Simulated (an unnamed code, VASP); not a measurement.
# Cross-check of TiTe2 between VASP and the unnamed code, part 2 of 2

Wanted: the spread between two codes on one cell, functional and k mesh. The cell is taken from a series of runs on this material, whose earlier steps may have relaxed, scaled, displaced or heated it; both programs get it as it stands.

VASP 6.6.1 and the unnamed code.

So far: The starting structure; VASP: zone-centre phonons, PBE.

## Step 3: unnamed code: zone-centre phonons, PBE

Level of this step: the unnamed code beside VASP: Kohn-Sham DFT, plane waves, PBE (unnamed code).

The unnamed code runs on its PAW soft_1 files.

The same cell, functional, mesh and smearing now go to the unnamed code, which takes its cutoff from its data sets.

The input, input.yaml:

```yaml
crystal:
  lattice:
    - [3.6729112144, 0.0, 0.0]
    - [-1.8364556072, 3.1808344176, 0.0]
    - [0.0, 0.0, 31.0]
  atoms:
    - { symbol: Ti, position: [0.3333333333, 0.6666666667, 0.3225806452] }
    - { symbol: Te, position: [0.6666666667, 0.3333333333, 0.3809431971] }
    - { symbol: Te, position: [0.6666666667, 0.3333333333, 0.2642180933] }
  periodic: [true, true, false]
kpoints:
  mp_grid: { grid: [12, 12, 1] }
hamiltonian:
  xc: pbe
  pseudopotentials: { kind: paw, paw: { folder: soft_1 } }
scf:
  occupations: { method: gaussian, width: 0.01 }
output:
  eigenvalues: true
phonons:
  method: dfpt
```

On the command line:

```sh
$ dft run input.yaml --threads 4 --pin off --max-ram 16384MiB --backend cpu --events-out ev --progress --plain --runs-dir out
```

Numbers of over 12 decimals in the logs are rounded to 6 here.

Log:

```text
Warning: crystal.symmetry: narrowed to the stabiliser of the run's FFT grids — unitary ops 12 → 6. A phonons.method: dfpt run fills in the rows of the dynamical matrix that it does not solve by its symmetry operations, which is exact only for operations that map its FFT grids onto themselves: filled in by any other, the frequencies could depend on the order in which like atoms are typed, or, by more than the grids' own error, on where the crystal sits among the grids' points. Excluded: 6 operations. The run can therefore solve more perturbations, solve them on more k-points, or both, and cost more. [rest of the remark cut]
Engine: dft, aarch64-unknown-linux-gnu
Pseudopotentials: kind: paw
Pseudopotential: Ti, paw, valence charge 12, recommended cutoff 420 eV (normal), soft_1/Ti.paw
Pseudopotential: Te, paw, valence charge 16, recommended cutoff 420 eV (normal), soft_1/Te.paw
Functional definition: PBE
  parameter kappa = 0.804
  parameter beta = 0.066725
  exchange = pbe_x(kappa = kappa, mu = beta*pi^2/3)
  correlation = pbe_c(beta = beta)
Crystal: 3 atoms, lattice volume = 362.171 Å³
Basis set: ecut = 420 eV, 7039 PW (Γ), exchange–correlation on 50×50×432 points (8 copies of the dense FFT grid, shifted against one another)
Bands: 27, of which v1, the nominal top of the filled ones, is band 22 counted from 1 (21 counted from 0)
Symmetry: 12 space group operations
k-points: 43 of 144 (irreducible under 2 space group operations, time reversal used)
Non-local potential: Ti, projectors of the file, l = 0: 3, l = 1: 2, l = 2: 3, l = 3: 1
Non-local potential: Te, projectors of the file, l = 0: 2, l = 1: 2, l = 2: 2, l = 3: 1
PAW form: soft (Blöchl's): semilocal exchange-correlation on the pseudo side does not see the compensation charge
PAW one-centre angular grid: Ti, 590 points (default); XC on 64 Gauss nodes
PAW one-centre angular grid: Te, 590 points (default); XC on 64 Gauss nodes
Initial density: superposition of atomic densities (neutral atoms: chi_scale 0, normalization atom)
Initial wavefunctions: pseudopotential atomic-orbital guess
Functional: x = pbe(κ = 0.804, μ = 0.219515), c = pbe(β = 0.066725)
SCF iter   1: F=—  HF=-16461.834268 eV  |F-HF|=—  |Δ(HF+E_count)|=         —  Δρ=1.42e-2  dr2=1.69e0  ethr=3.10e-3  ⟨swp⟩=16.8  Hψ=8691  notcnv=0
preconditioner: auto → LDOS  [insulator: Δε(μ)=0.063 eV  Ē_g=6.226 eV  σ=0.010 eV  W_gap=0.73  n_scr=18 (ndim 8)  ℏωp=7.8 eV  f_vac=0.743  D(μ)=5.12/eV (n_scr^D=14)  ε∞_Penn≈2.6  β→1.0]
SCF iter   2: F=—  HF=-16461.622801 eV  |F-HF|=—  |Δ(HF+E_count)|=   2.11e-1  Δρ=8.09e-3  dr2=7.90e-1  ethr=3.10e-3  ⟨swp⟩=4.9  Hψ=3219  notcnv=0  defer=39
SCF iter   3: F=—  HF=-16461.527353 eV  |F-HF|=—  |Δ(HF+E_count)|=   9.54e-2  Δρ=2.18e-3  dr2=3.72e-2  ethr=1.79e-3  ⟨swp⟩=4.5  Hψ=2912  notcnv=0  defer=39
SCF iter   4: F=—  HF=-16461.522094 eV  |F-HF|=—  |Δ(HF+E_count)|=   5.26e-3  Δρ=6.66e-4  dr2=2.00e-3  ethr=8.45e-5  ⟨swp⟩=4.3  Hψ=2738  notcnv=0  defer=39
SCF iter   5: F=—  HF=-16461.522216 eV  |F-HF|=—  |Δ(HF+E_count)|=   1.23e-4  Δρ=2.32e-4  dr2=1.80e-4  ethr=4.55e-6  ⟨swp⟩=3.9  Hψ=2674  notcnv=0  defer=39
SCF iter   6: F=—  HF=-16461.522254 eV  |F-HF|=—  |Δ(HF+E_count)|=   3.75e-5  Δρ=6.06e-5  dr2=1.44e-5  ethr=4.09e-7  ⟨swp⟩=3.3  Hψ=2580  notcnv=0  defer=39
SCF iter   7: F=—  HF=-16461.522277 eV  |F-HF|=—  |Δ(HF+E_count)|=   2.31e-5  Δρ=2.09e-5  dr2=2.09e-6  ethr=3.27e-8  ⟨swp⟩=3.2  Hψ=1921  notcnv=0  defer=39
SCF iter   8: F=—  HF=-16461.522339 eV  |F-HF|=—  |Δ(HF+E_count)|=   6.21e-5  Δρ=5.54e-6  dr2=1.17e-7  ethr=4.76e-9  ⟨swp⟩=3.5  Hψ=2412  notcnv=0  defer=39
SCF iter   9: F=—  HF=-16461.522339 eV  |F-HF|=—  |Δ(HF+E_count)|=   3.02e-7  Δρ=1.55e-6  dr2=6.93e-9  ethr=2.66e-10  ⟨swp⟩=3.0  Hψ=2355  notcnv=0  defer=39
SCF iter  10: F=—  HF=-16461.522339 eV  |F-HF|=—  |Δ(HF+E_count)|=   2.22e-8  Δρ=2.03e-7  dr2=1.16e-10  ethr=1.58e-11  ⟨swp⟩=3.8  Hψ=2688  notcnv=0  defer=39
SCF iter  11: F=-16461.522339 eV  HF=-16461.522339 eV  |F-HF|=2.51e-10  |Δ(HF+E_count)|=   3.10e-9  Δρ=5.18e-8  dr2=9.17e-12  ethr=1.00e-12  ⟨swp⟩=20.9  Hψ=8911  notcnv=0
SCF 1 converged in 11 iterations: F = -16461.522339 eV  dr2 = 9.17e-12
  greatest PAW one-centre occupation: 0.999 electrons in one spin orbital (limit 2), on the Ti atom at site 0 (counted from 0), in its partial waves of l = 0
DFPT response loops at Γ: preconditioner auto → none (partly filled bands, converged f_vac=0.749); β = 0.50; Broyden in place of MSR1
SCF converged after 11 iterations
Free energy (F): -16461.522339 eV
Harris-Foulkes:  -16461.522339 eV  (|F-HF|=2.51e-10)
Internal energy: -16461.522093 eV  (E = F + TS)
E sigma→0 (E₀):  -16461.522216 eV
Entropy (-TS):   -0.000247 eV (-0.082 meV/atom)
Fermi energy:    -5.105569 eV
--- Per-component energies (eV) ---
  E_band       = -1328.421440
  E_kinetic    = 624.941754
  E_local      = -92260.827980  (includes V_loc(G=0)·N_el)
  E_nonlocal   = 193.786099
  E_hartree    = 45715.155116
  E_xc         = -360.675278
  E_vxc        = -348.775165  (∫ρ·V_xc dr)
  E_paw        = -10385.968455  (= ΣΔE_a)
  E_vpaw       = -967.856325  (= ΣTr[D̂ρ^β])
  E_aug_tail   = 0.000106  (compensation charges beyond the density's cutoff)
  E_ewald      = 40012.066545
  E_smearing   = -0.000247  (= −TS)
  E_closure    = 0.000000  (closes the sum)
  Σ components = -16461.522339   (vs F -16461.522339, Δ=0.00e0)
--- Band table (eV; the first three rows and the last of 43) ---
  k-point 0: bands = [... 18 lower, -5.8219, -5.8219, -5.1050, -5.1050, -4.4301, -2.2490, -2.2490, -2.1137, ... 1 higher]
  k-point 1: bands = [... 18 lower, -6.0839, -5.7879, -5.2365, -5.2240, -4.4498, -2.5602, -2.5018, -2.2698, ... 1 higher]
  k-point 2: bands = [... 18 lower, -6.5693, -5.6973, -5.6714, -5.5144, -4.5579, -3.0302, -2.9087, -2.6279, ... 1 higher]
  k-point 42: bands = [... 18 lower, -7.7984, -7.3251, -7.2197, -5.9426, -4.5790, -3.3110, -3.2126, -2.8528, ... 1 higher]
--- Phonons (Γ-DFPT): 6 representative perturbations + reference, on 43 of 144 k-points (Σ response iterations 36) ---
  ASR residual: 5.740e-5 → 0.000e0 eV/Å²; symmetrization residual: 1.394e-5 eV/Å²
  The last average, over the group as it would stand without the narrowing to the FFT grids, took up to 5.379e-6 eV/Å² of the zone centre's force constants
  ASR residual per site (eV/Å²): 5.74e-5 7.99e-6 3.50e-6
  Γ frequencies (cm⁻¹): -176.23 -176.23 0.00 0.00 0.00 60.75 60.75 139.04 265.75
  non-analytic LO–TO correction: not included (Born effective charges unavailable; polar crystals: no LO–TO splitting at Γ)
```

The job ended after 2 min (4 threads of Arm Neoverse V1, shared host; peak memory 1.7 GiB).

## Step 4: Comparison

Known differences besides the potentials themselves: the unnamed code cuts the interaction across the vacuum, VASP repeats the sheet with a dipole correction (LDIPOL); the data sets hold 44 valence electrons in the unnamed code (on its PAW soft_1 files) and 24 in VASP; the cutoff is 420 eV in the unnamed code and 500 eV in VASP. Total energies have different zeros and are not compared.

Compared:

```csv
quantity,unnamed code,VASP,difference
frequency 9 of the sorted lists (cm⁻¹),265.8,394.2,-128.5
```

That frequency is where the two lists differ most. Here are all the zone-centre modes by rising frequency (cm⁻¹; imaginary ones negative). Three are rigid translations and should lie at zero:

```csv
program,modes
unnamed code,"-176.2, -176.2, 0.0, 0.0, 0.0, 60.8, 60.8, 139.0, 265.8"
VASP,"-133.2, -133.2, -100.6, 14.3, 14.3, 60.6, 60.6, 139.4, 394.2"
```

Not compared: the zone-centre modes one by one (VASP has an acoustic mode far from zero). Where the cell holds vacuum, a pressure given here is an average over it and none of the material.

## Step 5: Summary of results

- difference in frequency 9 of the sorted lists (zone-centre phonons, PBE): -128 cm⁻¹

What this shows: The difference in frequency 9 of the sorted lists is -128 cm⁻¹ (zone-centre phonons, PBE). The data sets hold unlike numbers of valence electrons (44 in the unnamed code and 24 in VASP), so part of the differences may come from the potentials. What causes the difference of the zone-centre phonons, PBE pair stays open here. VASP runs on this material, other cells and data sets included, that failed, so that no pair exists: zone-centre phonons, PBE (timeout). How closely two codes agree says nothing of how well the functional describes the real material.

## Correction: the dipole correction in a response run

The run discussed here is from an earlier part, so its input isn't shown above.

The input of VASP's phonon run of TiTe2 at PBE with ENCUT = 500 and 120.72 Å³ of cell an atom combines linear response (IBRION = 8) with the dipole correction (LDIPOL). VASP doesn't warn of that, but in this version the combination can spoil the modes that move atoms along the normal.

The rerun leaves the dipole correction out. Changes to INCAR:

```diff
-LDIPOL = .TRUE.
-IDIPOL = 3
-DIPOL = 0.5 0.5 0.323
-LVHAR = .TRUE.
-KPAR = 2
+KPAR = 8
```

KPAR shares the k points among the ranks. Before and after:

| run | LDIPOL |
| --- | --- |
| first run | on |
| rerun | off |
| finite displacements | on |

The modes in cm⁻¹, with imaginary ones negative and each column sorted, so that a row need not be the same vibration throughout:

| no. | first run | rerun | finite displacements | unnamed code, unchanged |
| --- | --- | --- | --- | --- |
| 1 | -133.2 | -133.3 | -31.8 | -176.2 |
| 2 | -133.2 | -133.3 | -31.8 | -176.2 |
| 3 | -100.6 | 0.0 | 0.0 | 0.0 |
| 4 | 14.3 | 14.2 | 60.6 | 0.0 |
| 5 | 14.3 | 14.2 | 60.6 | 0.0 |
| 6 | 60.6 | 60.6 | 89.7 | 60.8 |
| 7 | 60.6 | 60.6 | 89.7 | 60.8 |
| 8 | 139.4 | 139.4 | 140.6 | 139.0 |
| 9 | 394.2 | 266.1 | 265.4 | 265.8 |

Finite displacements (IBRION = 6) are an independent check, and do work with the dipole correction. Row by row, the rerun and that check differ most at no. 1 (-133.3 against -31.8 cm⁻¹), no. 2 (-133.3 against -31.8 cm⁻¹) and no. 4 (14.2 against 60.6 cm⁻¹). Where the two methods differ, the frequency stays in doubt. The first run was on 2 MPI ranks of Intel Xeon Platinum 8259CL at 2.50GHz (Skylake/Cascade Lake), shared host. The new runs used another build of VASP 6.6.1, on 8 MPI ranks of AMD EPYC (Zen 4) in a virtual machine, shared host.

Row by row, the first run and the rerun differ most at no. 3 (-100.6 against 0.0 cm⁻¹) and no. 9 (394.2 against 266.1 cm⁻¹). Row by row, the rerun and the unnamed code differ most at no. 1 (-133.3 against -176.2 cm⁻¹), no. 2 (-133.3 against -176.2 cm⁻¹) and no. 4 (14.2 against 0.0 cm⁻¹). The new values replace the first ones. The other numbers above are still those of the first settings.

[Lines on the potential files, build, host, timing and source positions are cut from VASP's logs without a mark.]

[Logs are printed without paths, hosts, clocks, repeated set-up lines and the standing remarks that a program may print on its own settings, such as how far it seeks lower states.]

[Hosts, paths, dates, database ids (printed as entryN), source tags and the programs' standing remarks are cut or masked in the printed files.]

[VASP runs that did not converge can be left out without a line of their own.]
